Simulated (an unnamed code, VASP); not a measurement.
# Cross-check of SiTe2 between VASP and the unnamed code, part 2 of 2

Aim: how closely do two programs agree when they are given the same cell, functional and k mesh? The cell is taken from a series of runs on this material, whose earlier steps may have relaxed, scaled, displaced or heated it; both programs get it as it stands.

VASP 6.6.1 and the unnamed code.

So far: Starting point; VASP: zone-centre phonons, PBE.

## Step 3: unnamed code: zone-centre phonons, PBE

Level of this step: the unnamed code beside VASP: Kohn-Sham DFT, plane waves, PBE (unnamed code).

The unnamed code runs on its PAW soft_1 files.

The same cell, functional, mesh and smearing now go to the unnamed code, which takes its cutoff from its data sets.

The input, input.yaml:

```yaml
crystal:
  lattice:
    - [3.57804124, 0.0, 0.0]
    - [-1.78902062, 3.0986746096, 0.0]
    - [0.0, 0.0, 31.0]
  atoms:
    - { symbol: Si, position: [0.3333333333, 0.6666666667, 0.3225806452] }
    - { symbol: Te, position: [0.6666666667, 0.3333333333, 0.3839858092] }
    - { symbol: Te, position: [0.6666666667, 0.3333333333, 0.2611754812] }
  periodic: [true, true, false]
kpoints:
  mp_grid: { grid: [15, 15, 1] }
hamiltonian:
  xc: pbe
  pseudopotentials: { kind: paw, paw: { folder: soft_1 } }
scf:
  occupations: { method: methfessel_paxton, width: 0.2 }
output:
  eigenvalues: true
phonons:
  method: dfpt
```

Launch:

```sh
dft run input.yaml --threads 4 --pin off --max-ram 16384MiB --backend cpu --events-out ev --progress --plain --runs-dir out
```

Numbers of over 12 decimals in the logs are rounded to 6 here.

What it wrote:

```text
Warning: crystal.symmetry: narrowed to the stabiliser of the run's FFT grids — unitary ops 12 → 6. A phonons.method: dfpt run fills in the rows of the dynamical matrix that it does not solve by its symmetry operations, which is exact only for operations that map its FFT grids onto themselves: filled in by any other, the frequencies could depend on the order in which like atoms are typed, or, by more than the grids' own error, on where the crystal sits among the grids' points. Excluded: 6 operations. The run can therefore solve more perturbations, solve them on more k-points, or both, and cost more. [rest of the remark cut]
Engine: dft, aarch64-unknown-linux-gnu
Pseudopotentials: kind: paw
Pseudopotential: Si, paw, valence charge 4, recommended cutoff 420 eV (normal), soft_1/Si.paw
Pseudopotential: Te, paw, valence charge 16, recommended cutoff 420 eV (normal), soft_1/Te.paw
Functional definition: PBE
  parameter kappa = 0.804
  parameter beta = 0.066725
  exchange = pbe_x(kappa = kappa, mu = beta*pi^2/3)
  correlation = pbe_c(beta = beta)
Crystal: 3 atoms, lattice volume = 343.703 Å³
Basis set: ecut = 420 eV, 6601 PW (Γ), exchange–correlation on 48×48×432 points (8 copies of the dense FFT grid, shifted against one another)
Bands: 22, of which v1, the nominal top of the filled ones, is band 18 counted from 1 (17 counted from 0)
Symmetry: 12 space group operations
k-points: 64 of 225 (irreducible under 2 space group operations, time reversal used)
Non-local potential: Si, projectors of the file, l = 0: 2, l = 1: 2, l = 2: 1
Non-local potential: Te, projectors of the file, l = 0: 2, l = 1: 2, l = 2: 2, l = 3: 1
PAW form: soft (Blöchl's): semilocal exchange-correlation on the pseudo side does not see the compensation charge
PAW one-centre angular grid: Si, 110 points (default); XC on 64 Gauss nodes
PAW one-centre angular grid: Te, 590 points (default); XC on 64 Gauss nodes
Initial density: superposition of atomic densities (neutral atoms: chi_scale 0, normalization atom)
Initial wavefunctions: pseudopotential atomic-orbital guess
Functional: x = pbe(κ = 0.804, μ = 0.219515), c = pbe(β = 0.066725)
iter 1 solved again at ethr=1.65e-3 eV; its pass at ethr=3.10e-3 eV (dr2=5.94e-1 eV) is discarded
SCF iter   1: F=—  HF=-14595.132234 eV  |F-HF|=—  |Δ(HF+E_count)|=         —  Δρ=8.46e-3  dr2=6.19e-1  ethr=1.65e-3  ⟨swp⟩=1.5  Hψ=13026  notcnv=0
preconditioner: auto → LDOS  [metal: Δε(μ)=0.114 eV  Ē_g=7.964 eV  σ=0.200 eV  W_gap=0.46  n_scr=18 (ndim 8)  ℏωp=8.0 eV  f_vac=0.731  D(μ)=1.48/eV (n_scr^D=8)  β→1.0]
SCF iter   2: F=—  HF=-14595.076485 eV  |F-HF|=—  |Δ(HF+E_count)|=   5.57e-2  S|Δr|=    0.00e0  Δρ=3.71e-3  dr2=2.76e-1  ethr=1.65e-3  ⟨swp⟩=4.4  Hψ=3450  notcnv=0  defer=3
SCF iter   3: F=—  HF=-14595.036454 eV  |F-HF|=—  |Δ(HF+E_count)|=   4.00e-2  S|Δr|=    0.00e0  Δρ=1.30e-3  dr2=1.48e-2  ethr=7.68e-4  ⟨swp⟩=3.6  Hψ=3372  notcnv=0  defer=7
SCF iter   4: F=—  HF=-14595.033955 eV  |F-HF|=—  |Δ(HF+E_count)|=   2.50e-3  S|Δr|=    0.00e0  Δρ=1.90e-4  dr2=1.12e-4  ethr=4.11e-5  ⟨swp⟩=3.8  Hψ=3028  notcnv=0  defer=7
SCF iter   5: F=—  HF=-14595.034052 eV  |F-HF|=—  |Δ(HF+E_count)|=   9.62e-5  S|Δr|=    0.00e0  Δρ=4.11e-5  dr2=3.77e-6  ethr=3.10e-7  ⟨swp⟩=4.0  Hψ=3416  notcnv=0  defer=7
SCF iter   6: F=—  HF=-14595.034107 eV  |F-HF|=—  |Δ(HF+E_count)|=   5.53e-5  S|Δr|=    0.00e0  Δρ=6.73e-6  dr2=1.65e-7  ethr=1.05e-8  ⟨swp⟩=3.9  Hψ=3507  notcnv=0  defer=7
SCF iter   7: F=—  HF=-14595.034107 eV  |F-HF|=—  |Δ(HF+E_count)|=   2.30e-7  S|Δr|=    0.00e0  Δρ=1.37e-6  dr2=3.78e-9  ethr=4.58e-10  ⟨swp⟩=3.0  Hψ=2921  notcnv=0  defer=7
SCF iter   8: F=—  HF=-14595.034107 eV  |F-HF|=—  |Δ(HF+E_count)|=   2.98e-8  S|Δr|=    0.00e0  Δρ=3.05e-7  dr2=2.52e-10  ethr=1.05e-11  ⟨swp⟩=3.5  Hψ=3336  notcnv=0  defer=7
SCF iter   9: F=-14595.034107 eV  HF=-14595.034107 eV  |F-HF|=8.75e-10  |Δ(HF+E_count)|=   2.31e-9  S|Δr|=    0.00e0  Δρ=5.43e-8  dr2=5.68e-12  ethr=1.00e-12  ⟨swp⟩=15.6  Hψ=13961  notcnv=0
SCF 1 converged in 9 iterations: F = -14595.034107 eV  dr2 = 5.68e-12
  greatest PAW one-centre occupation: 0.998 electrons in one spin orbital (limit 2), on the Te atom at site 1 (counted from 0), in its partial waves of l = 2
DFPT response loops at Γ: preconditioner auto → none (partly filled bands, converged f_vac=0.735); β = 0.50; Broyden in place of MSR1
SCF converged after 9 iterations
Stability not checked: this state was not tested for a lower state beside it, because cold or Methfessel-Paxton smearing, or corrected tetrahedra, fill the levels in a way that the test cannot read (fill_not_monotonic; see scf.lower_state_search)
Free energy (F): -14595.034107 eV
Harris-Foulkes:  -14595.034107 eV  (|F-HF|=8.75e-10)
Internal energy: -14595.031854 eV  (E = F + TS)
E sigma→0 (E₀):  -14595.033544 eV
Entropy (-TS):   -0.002253 eV (-0.751 meV/atom)
Fermi energy:    -4.843228 eV
--- Per-component energies (eV) ---
  E_band       = -991.396356
  E_kinetic    = 382.793408
  E_local      = -62540.307773  (includes V_loc(G=0)·N_el)
  E_nonlocal   = 152.408918
  E_hartree    = 31026.675301
  E_xc         = -300.918352
  E_vxc        = -250.813672  (∫ρ·V_xc dr)
  E_paw        = -9850.964894  (= ΣΔE_a)
  E_vpaw       = -788.828130  (= ΣTr[D̂ρ^β])
  E_aug_tail   = 0.000218  (compensation charges beyond the density's cutoff)
  E_ewald      = 26535.281320
  E_smearing   = -0.002253  (= −TS)
  E_closure    = 0.000000  (closes the sum)
  Σ components = -14595.034107   (vs F -14595.034107, Δ=0.00e0)
--- Band table (eV; the first three rows and the last of 64) ---
  k-point 0: bands = [... 14 lower, -4.3059, -4.3059, -3.6383, -3.1487, -3.1487, -1.2932, -1.2932, -0.8375]
  k-point 1: bands = [... 14 lower, -5.0615, -4.4728, -3.6734, -3.3104, -3.2606, -1.4931 (-1.4931°), -1.1419, -0.6999]
  k-point 2: bands = [... 14 lower, -6.2684, -4.8625, -4.7742, -3.5490, -3.1710, -1.9085, -0.8392, -0.4659]
  k-point 63: bands = [... 14 lower, -8.8096, -8.2861, -6.6653, -5.8084, -4.7582, -2.6559, -0.7890, -0.6155]
  ° read free of the cell's end (the report's vacuum.weakly_bound_levels)
--- Phonons (Γ-DFPT): 6 representative perturbations + reference, on 64 of 225 k-points (Σ response iterations 22) ---
  ASR residual: 3.574e-5 → 0.000e0 eV/Å²; symmetrization residual: 8.362e-6 eV/Å²
  The last average, over the group as it would stand without the narrowing to the FFT grids, took up to 4.150e-6 eV/Å² of the zone centre's force constants
  ASR residual per site (eV/Å²): 2.38e-5 3.57e-5 2.43e-5
  Γ frequencies (cm⁻¹): 0.00 0.00 0.00 51.91 51.91 110.27 147.20 147.20 154.03
  non-analytic LO–TO correction: not included (Born effective charges unavailable; polar crystals: no LO–TO splitting at Γ)
```

Run time: 70 s. Hardware: 4 threads of Arm Neoverse V2, shared host; peak memory 1.8 GiB.

In the SCF lines HF is the Harris–Foulkes energy and dr2 the Hartree energy of the density residual, in eV; the loop may stop once dr2 is under the threshold and the program's other checks hold. Hψ counts applications of the Hamiltonian.

## Step 4: Differences

Known differences besides the potentials themselves: the unnamed code cuts the interaction across the vacuum, VASP repeats the sheet with a dipole correction (LDIPOL); the data sets hold 36 valence electrons in the unnamed code (on its PAW soft_1 files) and 16 in VASP; the cutoff is 420 eV in the unnamed code and 500 eV in VASP. Total energies have different zeros and are not compared.

Compared:

```tsv
quantity	unnamed code	VASP	difference
frequency 1 of the sorted lists (cm⁻¹)	0.0	-166.2	+166.2
```

That frequency is where the two lists differ most. Here are all the zone-centre modes by rising frequency (cm⁻¹; imaginary ones negative). Three are rigid translations and should lie at zero:

```tsv
program	modes
unnamed code	0.0, 0.0, 0.0, 51.9, 51.9, 110.3, 147.2, 147.2, 154.0
VASP	-166.2, 0.0, 0.0, 52.6, 52.6, 110.9, 148.6, 148.6, 159.4
```

Not compared: the zone-centre modes one by one (VASP has an acoustic mode far from zero). Where the cell holds vacuum, a pressure given here is an average over it and none of the material.

## Step 5: What came out

```json
{
  "difference in frequency 1 of the sorted lists (zone-centre phonons, PBE)": "166 cm⁻¹"
}
```

The difference in frequency 1 of the sorted lists is 166 cm⁻¹ (zone-centre phonons, PBE). The data sets hold unlike numbers of valence electrons (36 in the unnamed code and 16 in VASP), so part of the differences may come from the potentials. What causes the difference of the zone-centre phonons, PBE pair stays open here. Such differences can come from data sets, numerical settings and the points named under the comparisons, not from the functional's error against experiment.

## Rerun: the dipole correction in a response run

The run discussed here is from an earlier part, so its input isn't shown above.

The input of VASP's phonon run of SiTe2 at PBE combines linear response (IBRION = 8) with the dipole correction (LDIPOL). VASP doesn't warn of that, but in this version the combination can spoil the modes that move atoms along the normal. The modes show it: a free slab can be moved in any direction at no cost, so three of them must be zero, yet only two lie within 10 cm⁻¹ of zero.

The rerun leaves the dipole correction out. Changes to INCAR:

```diff
-LDIPOL = .TRUE.
-IDIPOL = 3
-DIPOL = 0.5 0.5 0.323
-LVHAR = .TRUE.
-KPAR = 2
+KPAR = 8
```

KPAR shares the k points among the ranks. The runs of the test:

| run | LDIPOL |
| --- | --- |
| first run | on |
| rerun | off |
| finite displacements | on |

The modes in cm⁻¹, with imaginary ones negative and each column sorted, so that a row need not be the same vibration throughout:

| no. | first run | rerun | finite displacements | unnamed code, unchanged |
| --- | --- | --- | --- | --- |
| 1 | -166.2 | 0.0 | 0.0 | 0.0 |
| 2 | 0.0 | 0.0 | 0.0 | 0.0 |
| 3 | 0.0 | 0.0 | 0.0 | 0.0 |
| 4 | 52.6 | 52.6 | 52.2 | 51.9 |
| 5 | 52.6 | 52.6 | 52.2 | 51.9 |
| 6 | 110.9 | 111.0 | 111.1 | 110.3 |
| 7 | 148.6 | 148.6 | 148.7 | 147.2 |
| 8 | 148.6 | 148.6 | 148.7 | 147.2 |
| 9 | 159.4 | 156.3 | 156.1 | 154.0 |

Finite displacements (IBRION = 6) are an independent check, and do work with the dipole correction. Row by row, the rerun and that check differ by at most 0.5 cm⁻¹. Differences are taken before rounding. The first run was on 2 MPI ranks of AMD EPYC 7R43 (Zen 3), shared host. The new runs used another build of VASP 6.6.1, on 8 MPI ranks of AMD EPYC (Zen 3) in a virtual machine, shared host.

Row by row, the first run and the rerun differ most at no. 1 (-166.2 against 0.0 cm⁻¹). Row by row, the rerun and the unnamed code differ by at most 2.3 cm⁻¹. The new values replace the first ones. The other numbers above are still those of the first settings.

[Lines on the potential files, build, host, timing and source positions are cut from VASP's logs without a mark.]

[Logs are printed without paths, hosts, clocks, repeated set-up lines and the standing remarks that a program may print on its own settings, such as how far it seeks lower states.]

[Hosts, paths, dates, database ids (printed as entryN), source tags and the programs' standing remarks are cut or masked in the printed files.]

[VASP runs that did not converge can be left out without a line of their own.]
